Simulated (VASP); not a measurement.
# SnS: a GW gap and what it depends on, part 2 of 2

How far does the GW correction to the gap of SnS depend on the settings? The starting structure is a measured crystal structure from the Crystallography Open Database. Cell and atoms stay as given.

VASP 6.6.1.

Results so far: G0W0 (response cutoff 100 eV, 3×3×3 mesh) 2.67 eV; G0W0 (response cutoff 160 eV, 3×3×3 mesh) 2.68 eV; G0W0 (response cutoff 240 eV, 3×3×3 mesh) 2.69 eV.

## 5. GW0 with iterated eigenvalues (response cutoff 160 eV, 3×3×3 mesh)

Level of this step: evGW0 on LDA; plane waves and PAW (Sn_d_GW, S_GW) (VASP).

It reads the orbitals and their derivatives (WAVECAR and WAVEDER) of a run with the empty bands, which follows a ground-state run; neither is shown.

File INCAR:

```
SYSTEM = SnS
PREC = Accurate
ENCUT = 300
ISMEAR = 0
SIGMA = 0.01
LREAL = .FALSE.
GGA = CA
NBANDS = 228
ALGO = EVGW0
NELMGW = 4
ENCUTGW = 160
NOMEGA = 40
PRECFOCK = Fast
NBANDSGW = 20
LWAVE = .FALSE.
LCHARG = .FALSE.
```

File POSCAR:

```
SnS
1.0
    0.0000000000      2.9000000000      2.9000000000
    2.9000000000      0.0000000000      2.9000000000
    2.9000000000      2.9000000000      0.0000000000
Sn S
1 1
Direct
    0.5000000000      0.5000000000      0.5000000000
    0.0000000000      0.0000000000      0.0000000000
```

File KPOINTS:

```
Automatic mesh
0
Gamma
3 3 3
0 0 0
```

PAW data sets: Sn_d_GW and S_GW (LDA family, release 64).

The run is started by

```bash
$ mpirun -np 4 vasp_std
```

Output:

```text
[banner, memory and clock lines left out]
running    4 mpi-ranks, on    1 nodes
[...]
[... a notice as in an earlier step ...]

 LDA part: xc-table for (Slater(with rela. corr.)+CA(PZ))
 , standard interpolation
 found WAVECAR, reading the header
 POSCAR, INCAR and KPOINTS ok, starting setup
[...]
reading WAVECAR
 the WAVECAR file was read successfully
 initial charge from wavefunction
 available memory per node:    190.17 GB, setting MAXMEM to    194737

 The Fermi energy was updated, please check that it is located mid-gap
 values below the HOMO (VB) or above the LUMO (CB) will cause erroneous energies
 E-fermi :   5.4091

 calculate exact exchange contribution
 the WAVEDER file was read successfully
energies w=
    0.000    0.000    0.879    0.000    1.754    0.000    2.618    0.000
    3.469    0.000    4.304    0.000    5.120    0.000    5.919    0.000
    6.700    0.000    7.465    0.000    8.217    0.000    8.958    0.000
[...]
calculate QP shifts <psi_nk| G(iteration)W_0 |psi_nk>: iteration 3
 allocating  10 responsefunctions rank=   232
 shmem allocating  40 responsefunctions rank=   232
 response function shared by NCSHMEM nodes    1
 Doing           10  frequencies on each core in blocks of           40
NQ=   1    0.0000    0.0000    0.0000,
|.........|.........|.........|.........|.........|.........|.........|.........
 performed        154000 updates of chi_q(r,r)
 total number of BLAS operations         64.69 Gflops
NQ=   2    0.3333    0.0000    0.0000,
|.........|.........|.........|.........|.........|.........|.........|.........
 performed        481000 updates of chi_q(r,r)
 total number of BLAS operations        194.97 Gflops
NQ=   3    0.3333    0.3333    0.0000,
|.........|.........|.........|.........|.........|.........|.........|.........
 performed        772000 updates of chi_q(r,r)
 total number of BLAS operations        305.61 Gflops
NQ=   4   -0.3333    0.3333    0.0000,
|.........|.........|.........|.........|.........|.........|.........|.........
 performed       1117000 updates of chi_q(r,r)
 total number of BLAS operations        441.92 Gflops
 resolving degeneracies of screened two electron integrals

 calculate QP shifts <psi_nk| G(iteration)W_0 |psi_nk>: iteration 4
 entering main loop
```

It took 2.5 min on 4 MPI ranks of AMD EPYC 7R43, shared host; peak memory 0.61 GiB.

Parts of OUTCAR (step 5):

```text
 QP shifts <psi_nk| G(iteration)W_0 |psi_nk>: iteration 2
 k-point   1 :       0.0000    0.0000    0.0000
  band No. old QP-enery  QP-energies   sigma(KS)   T+V_ion+V_H  V^pw_x(r,r')   Z            occupation Imag(sigma)
    ...
      7      -0.2108      -0.2769     -13.0345      12.7335     -15.1843       0.7327       2.0000       0.3466
      8       2.0038       1.9125     -13.3412      15.2161     -15.5394       0.7082       2.0000       0.1700
      9       2.0038       1.9125     -13.3412      15.2161     -15.5394       0.7082       2.0000       0.1700
     10       2.0038       1.9125     -13.3412      15.2161     -15.5394       0.7082       2.0000       0.1700
     11      10.1176      10.1995     -10.9112      21.1432      -5.5336       0.7158       0.0000      -0.3076
     12      10.1176      10.1995     -10.9112      21.1432      -5.5336       0.7158       0.0000      -0.3076
     13      10.1176      10.1995     -10.9112      21.1432      -5.5336       0.7158       0.0000      -0.3076
     14      11.2424      11.3009      -9.1805      20.5011      -4.3925       0.7492       0.0000      -0.2227
    ...

 QP shifts <psi_nk| G(iteration)W_0 |psi_nk>: iteration 3
 k-point   1 :       0.0000    0.0000    0.0000
  band No. old QP-enery  QP-energies   sigma(KS)   T+V_ion+V_H  V^pw_x(r,r')   Z            occupation Imag(sigma)
    ...
      7      -0.2769      -0.2914     -13.0304      12.7335     -15.1843       0.7273       2.0000       0.3479
      8       1.9125       1.8930     -13.3311      15.2161     -15.5394       0.7082       2.0000       0.1711
      9       1.9125       1.8930     -13.3311      15.2161     -15.5394       0.7082       2.0000       0.1711
     10       1.9125       1.8930     -13.3311      15.2161     -15.5394       0.7082       2.0000       0.1711
     11      10.1995      10.2147     -10.9226      21.1432      -5.5336       0.7155       0.0000      -0.3107
     12      10.1995      10.2147     -10.9226      21.1432      -5.5336       0.7155       0.0000      -0.3107
     13      10.1995      10.2147     -10.9226      21.1432      -5.5336       0.7155       0.0000      -0.3107
     14      11.3009      11.3119      -9.1855      20.5011      -4.3925       0.7504       0.0000      -0.2233
    ...

 QP shifts <psi_nk| G(iteration)W_0 |psi_nk>: iteration 4
 k-point   1 :       0.0000    0.0000    0.0000
  band No. old QP-enery  QP-energies   sigma(KS)   T+V_ion+V_H  V^pw_x(r,r')   Z            occupation Imag(sigma)
    ...
      7      -0.2914      -0.2951     -13.0299      12.7335     -15.1843       0.7274       2.0000       0.3482
      8       1.8930       1.8886     -13.3293      15.2161     -15.5394       0.7081       2.0000       0.1714
      9       1.8930       1.8886     -13.3293      15.2161     -15.5394       0.7081       2.0000       0.1714
     10       1.8930       1.8886     -13.3293      15.2161     -15.5394       0.7081       2.0000       0.1714
     11      10.2147      10.2173     -10.9249      21.1432      -5.5336       0.7162       0.0000      -0.3112
     12      10.2147      10.2173     -10.9249      21.1432      -5.5336       0.7162       0.0000      -0.3112
     13      10.2147      10.2173     -10.9249      21.1432      -5.5336       0.7162       0.0000      -0.3112
     14      11.3119      11.3138      -9.1866      20.5011      -4.3925       0.7504       0.0000      -0.2235
    ...

[... 3 parts as in an earlier step ...]

[... 1 further part left out ...]
[key lines of the parts left out:]
E-fermi :   5.4091
```

GW0 with iterated eigenvalues (response cutoff 160 eV, 3×3×3 mesh): the quasiparticle gap on this mesh is 2.774 eV, +0.667 eV from the LDA gap on the same points, with 228 bands.

## 6. G0W0 (response cutoff 100 eV, 5×5×5 mesh)

It reads the orbitals and their derivatives (WAVECAR and WAVEDER) of a run with the empty bands, which follows a ground-state run; neither is shown.

INCAR: that of step 5 with these lines changed.

```diff
@@ -7,6 +7,6 @@
 GGA = CA
-NBANDS = 228
+NBANDS = 112
 ALGO = EVGW0
-NELMGW = 4
-ENCUTGW = 160
+NELMGW = 1
+ENCUTGW = 100
 NOMEGA = 40
```

POSCAR is that of step 5.

File KPOINTS:

```
Automatic mesh
0
Gamma
5 5 5
0 0 0
```

The run is started by

```bash
$ mpirun -np 4 vasp_std
```

Output:

```text
[banner, memory and clock lines left out]
running    4 mpi-ranks, on    1 nodes
[...]
[... a notice as in an earlier step ...]

 LDA part: xc-table for (Slater(with rela. corr.)+CA(PZ))
 , standard interpolation
 found WAVECAR, reading the header
 POSCAR, INCAR and KPOINTS ok, starting setup
[...]
reading WAVECAR
 the WAVECAR file was read successfully
 initial charge from wavefunction
 available memory per node:    190.86 GB, setting MAXMEM to    195445

 The Fermi energy was updated, please check that it is located mid-gap
 values below the HOMO (VB) or above the LUMO (CB) will cause erroneous energies
 E-fermi :   5.3594

 calculate exact exchange contribution
 the WAVEDER file was read successfully
energies w=
    0.000    0.000    0.467    0.000    0.932    0.000    1.391    0.000
    1.843    0.000    2.285    0.000    2.718    0.000    3.142    0.000
    3.556    0.000    3.961    0.000    4.360    0.000    4.753    0.000
[...]
total number of BLAS operations        272.86 Gflops
NQ=   6   -0.4000    0.2000    0.0000,
|.........|.........|.........|.........|.........|.........|.........|.........
 performed       3450000 updates of chi_q(r,r)
 total number of BLAS operations        345.22 Gflops
NQ=   7   -0.2000    0.2000    0.0000,
|.........|.........|.........|.........|.........|.........|.........|.........
 performed       4085000 updates of chi_q(r,r)
 total number of BLAS operations        403.45 Gflops
NQ=   8    0.4000    0.4000    0.0000,
|.........|.........|.........|.........|.........|.........|.........|.........
 performed       4586000 updates of chi_q(r,r)
 total number of BLAS operations        453.77 Gflops
NQ=   9   -0.4000    0.4000    0.0000,
|.........|.........|.........|.........|.........|.........|.........|.........
 performed       5221000 updates of chi_q(r,r)
 total number of BLAS operations        515.31 Gflops
NQ=  10   -0.4000    0.4000    0.2000,
|.........|.........|.........|.........|.........|.........|.........|.........
 performed       5991000 updates of chi_q(r,r)
 total number of BLAS operations        588.52 Gflops
 resolving degeneracies of screened two electron integrals

 calculate QP shifts <psi_nk| G(iteration)W_0 |psi_nk>: iteration 1
 entering main loop
```

It took 2.9 min on 4 MPI ranks; peak memory 0.67 GiB; 11 min of CPU time.

OUTCAR, selected parts (step 6):

```text
 QP shifts <psi_nk| G(iteration)W_0 |psi_nk>: iteration 1
 for sc-GW calculations column KS-energies equals QP-energies in previous step
 and V_xc(KS)=  KS-energies - (<T + V_ion + V_H > + <T+V_H+V_ion>^1  + <V_x>^1)
 k-point   1 :       0.0000    0.0000    0.0000
  band No.  KS-energies  QP-energies   sigma(KS)   V_xc(KS)     V^pw_x(r,r')   Z            occupation Imag(sigma)
    ...
      7       0.1412       0.0716     -12.7307     -12.6354     -14.9518       0.7309       2.0000       0.3956
      8       2.4866       2.3521     -12.9694     -12.7788     -15.4273       0.7058       2.0000       0.2254
      9       2.4866       2.3521     -12.9694     -12.7788     -15.4273       0.7058       2.0000       0.2254
     10       2.4866       2.3521     -12.9694     -12.7788     -15.4273       0.7058       2.0000       0.2254
     11       9.7432      10.1879     -10.8025     -11.4141      -5.6733       0.7271       0.0000      -0.2740
     12       9.7432      10.1879     -10.8025     -11.4141      -5.6733       0.7271       0.0000      -0.2740
     13       9.7432      10.1879     -10.8025     -11.4141      -5.6733       0.7271       0.0000      -0.2740
     14      10.9663      11.2394      -9.1707      -9.5283      -4.3902       0.7635       0.0000      -0.2232
    ...

[... 1 part as in an earlier step ...]

[... 2 further parts left out ...]
[key lines of the parts left out:]
E-fermi :   5.3594
```

G0W0 (response cutoff 100 eV, 5×5×5 mesh): the quasiparticle gap on this mesh is 1.390 eV, +0.267 eV from the LDA gap on the same points, with 112 bands.

## 7. Comparison

```tsv
run	LDA gap on the mesh (eV)	GW gap (eV)	correction (eV)	bands
G0W0 (response cutoff 100 eV, 3×3×3 mesh)	2.107	2.67	0.562	112
G0W0 (response cutoff 160 eV, 3×3×3 mesh)	2.107	2.682	0.575	228
G0W0 (response cutoff 240 eV, 3×3×3 mesh)	2.107	2.69	0.583	412
GW0 with iterated eigenvalues (response cutoff 160 eV, 3×3×3 mesh)	2.107	2.774	0.667	228
G0W0 (response cutoff 100 eV, 5×5×5 mesh)	1.123	1.39	0.267	112
```

## 8. Results

```
gap, G0W0 (response cutoff 100 eV, 3×3×3 mesh)                          : 2.670 eV
gap, G0W0 (response cutoff 160 eV, 3×3×3 mesh)                          : 2.682 eV
gap, G0W0 (response cutoff 240 eV, 3×3×3 mesh)                          : 2.690 eV
gap, GW0 with iterated eigenvalues (response cutoff 160 eV, 3×3×3 mesh) : 2.774 eV
gap, G0W0 (response cutoff 100 eV, 5×5×5 mesh)                          : 1.390 eV
```

The correction to the LDA gap of SnS is +0.562 eV at a response cutoff of 100 eV, +0.575 eV at a response cutoff of 160 eV, +0.583 eV at a response cutoff of 240 eV. The number of bands rises with the cutoff. On a 5×5×5 mesh in place of 3×3×3 the correction is +0.267 eV against +0.562 eV. The LDA gap lies between other k-points on the two meshes (-0.2000 0.2000 0.0000 to -0.2000 0.2000 0.0000 against 0.3333 0.0000 0.0000 to 0.3333 0.0000 0.0000), so the two corrections belong to different transitions. Iterating the eigenvalues in G raises the gap by +0.092 eV. Spin-orbit coupling is left out, which with elements this heavy can change the gap by tenths of an eV or more. The LDA gap along the bands, from another run on this structure, is 0.156 eV. On the 3×3×3 mesh it is 2.107 eV, so this mesh misses the band edges. On the 5×5×5 mesh it is 1.123 eV, so this mesh misses the band edges. Further runs on this material are not shown.

## A fault in the set-up: too few frequencies

One setting of the run of step 6 needs a second look, although the log doesn't warn of it: the frequency grid. The input set NOMEGA = 40 and nothing else about the grid, which reaches 164 eV with a spacing of 0.61 eV near 10 eV. A coarse grid also brings a wide broadening, because the default CSHIFT goes as OMEGAMAX/NOMEGA, and that shifts the quasiparticle levels.

The cure is more frequencies, with the end of the grid's dense part (OMEGAMAX) set by hand. CSHIFT is fixed as well, or the broadening would change with every grid. After a fresh ground state and empty bands, the GW step runs with these changes:

```diff
-NOMEGA = 40
+NOMEGA = 384
+MAXMEM = 1400
+OMEGAMAX = 30
+CSHIFT = 0.2
```

MAXMEM only caps each rank's memory. Started by `mpirun -np 8 vasp_std`, it gives these band edges in OUTCAR:

```text
 k-point   7 :      -0.2000    0.2000    0.0000
  band No.  KS-energies  QP-energies   sigma(KS)   V_xc(KS)     V^pw_x(r,r')   Z            occupation Imag(sigma)
    ...
     10       4.7978       4.8776     -13.1580     -13.2667     -13.8434       0.7344       2.0000       0.0208
     11       5.9210       6.2317      -9.9556     -10.3674      -6.4475       0.7545       0.0000      -0.0511
```

All runs of the test:

| run | NOMEGA | OMEGAMAX (eV) | CSHIFT (eV) | spacing near 10 eV (eV) | gap (eV) | wall time |
| --- | --- | --- | --- | --- | --- | --- |
| first run | 40 | default | default | 0.61 | 1.390 | 2.9 min |
| the same again | 40 | default | default | 0.61 | 1.390 | 70 s |
| test | 192 | 30 | 0.4 | 0.29 | 1.377 | 1.9 min |
| test | 192 | 30 | 0.2 | 0.29 | 1.352 | 93 s |
| rerun | 384 | 30 | 0.2 | 0.14 | 1.354 | 94 s |

Doubling the grid from 192 to 384 points moves the gap by 2 meV. Halving the broadening from 0.4 to 0.2 eV moves it by 24 meV. So the frequency integration is now good to about 0.02 eV. Differences are taken before rounding. The first run was on 4 MPI ranks of AMD EPYC 7R43 (Zen 3), shared host. The new runs used another build of VASP 6.6.1, on 8 MPI ranks of AMD EPYC (Zen 4) in a virtual machine, shared host.

Each of these GW runs was repeated in this way:

| run | first gap (eV) | rerun (eV) | change (eV) | NOMEGA | last doubling (eV) | wall time, on various hosts |
| --- | --- | --- | --- | --- | --- | --- |
| G0W0 on LDA, 112 bands, ENCUTGW 100 eV, 3×3×3 mesh | 2.670 | 2.648 | -0.022 | 40 → 384 | +0.002 | 30 s (4 ranks) → 16 s (8 ranks) |
| G0W0 on LDA, 228 bands, ENCUTGW 160 eV, 3×3×3 mesh | 2.682 | 2.655 | -0.027 | 40 → 384 | 0.000 | 55 s (4 ranks) → 48 s (6 ranks) |
| evGW0 on LDA, 228 bands, ENCUTGW 160 eV, 3×3×3 mesh (step 5) | 2.774 | 2.743 | -0.031 | 40 → 384 | +0.001 | 2.5 min (4 ranks) → 4.3 min (6 ranks) |
| G0W0 on LDA, 412 bands, ENCUTGW 240 eV, 3×3×3 mesh | 2.690 | 2.662 | -0.028 | 40 → 384 | -0.004 | 92 s (4 ranks) → 2.4 min (4 ranks) |
| G0W0 on LDA, 112 bands, ENCUTGW 100 eV, 5×5×5 mesh (step 6) | 1.390 | 1.354 | -0.036 | 40 → 384 | +0.002 | 2.9 min (4 ranks) → 94 s (8 ranks) |

The coarse grids put every gap too high, by 0.02 to 0.04 eV. The reruns' values replace them. Differences between these gaps change by up to 0.014 eV. Anything else that rests on VASP's first quasiparticle levels still carries the first grid's error. Convergence in the bands, the response cutoff and the k mesh is a separate matter, which this test doesn't settle.

[Lines on the potential files, build, host, timing and source positions are cut from VASP's logs without a mark.]

[Logs are printed without paths, hosts, clocks, repeated set-up lines and the standing remarks that a program may print on its own settings, such as how far it seeks lower states.]

[Hosts, paths, dates, database ids (printed as entryN), source tags and the programs' standing remarks are cut or masked in the printed files.]
